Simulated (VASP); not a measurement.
Runs of VASP 6.6.1 on CdTe. The cell holds a slab with vacuum, 14 atoms: a = 6.410 Å, b = 4.533 Å, c = 18.598 Å, α = 90.00°, β = 90.00°, γ = 90.00°. 

```csv
cell,vacuum (Å),gap on the mesh (eV),largest force (eV/Å)
"Pmm2, 38.6 Å³/atom",5,0.62,(a)
"Pmm2, 61.42 Å³/atom",-,0.76,0.91
"Pmm2, 73.87 Å³/atom",22,0.76,0.91
"Pmm2, 48.97 Å³/atom",10,0.76,0.91
```

Alike in all rows: task work function; level PBEsol; potentials or basis VASP PAW PBE potentials, release 64 (Cd, Te); no spin polarisation; k mesh 4 × 6 × 1; cutoff (eV) 520; smearing gaussian 0.05 eV.

Question: Fill in the values left out.

Answer: (a) 0.93.

Caveats: the PAW data sets were made with another functional, which shifts forces and pressure a little; spin-orbit coupling is left out, which moves the levels of the heavy elements.

A k mesh can miss the band edges, and the runs leave out spin-orbit coupling on Cd, Te.

Timing: 4 timed runs behind this took 2.3 to 7.1 min of wall time each, on 8 MPI ranks of Intel Xeon Platinum 8488C (Sapphire Rapids). Launch command: `mpirun -np 8 vasp_std > vasp.out`. The hosts were shared with other jobs.

Checking the settings:

The output of one of the VASP runs behind these results (CdTe, PBEsol, 4×6×1 mesh) holds a warning:

```
The minimum charge density times volume of the cell along the axis
of the dipole correction is larger 1E-1, which could mean that your
workfunction is not accurate as there is no field free region in
your cell. Please consider either increasing the size of your cell
along the dipole correction (vacuum dimension) or perhaps
increasing the precision of your calculation.
```

The vacuum is too thin. The density hasn't died away where the dipole correction puts its step in the potential, so the correction isn't reliable.

The run was repeated with 8 Å more vacuum around the slab, and nothing else changed.

The warning no longer appears.

|  | first run | second run |
| --- | --- | --- |
| gap on the k mesh (eV) | 0.62 | 0.76 |
| energy per atom, σ → 0 (eV) | -2.6019 | -2.6043 |
| largest force on an atom (eV/Å) | 0.930 | 0.909 |

With the change the gap rises by 0.14 eV and the energy per atom falls by 0.0024 eV. As far as this setting goes, the second run's values are the better ones. The other settings are as before, and weren't tested. A separate warning, that VASP found no points to average the vacuum level over, does appear in the second run's output, so the level should be checked against the potential. The second run is a new one, and none of those above.

Both runs used VASP 6.6.1, the later one in a build with local bug fixes that don't change this comparison. The second took 24 min on one core of an Intel Xeon 6975P-C, on a shared host.
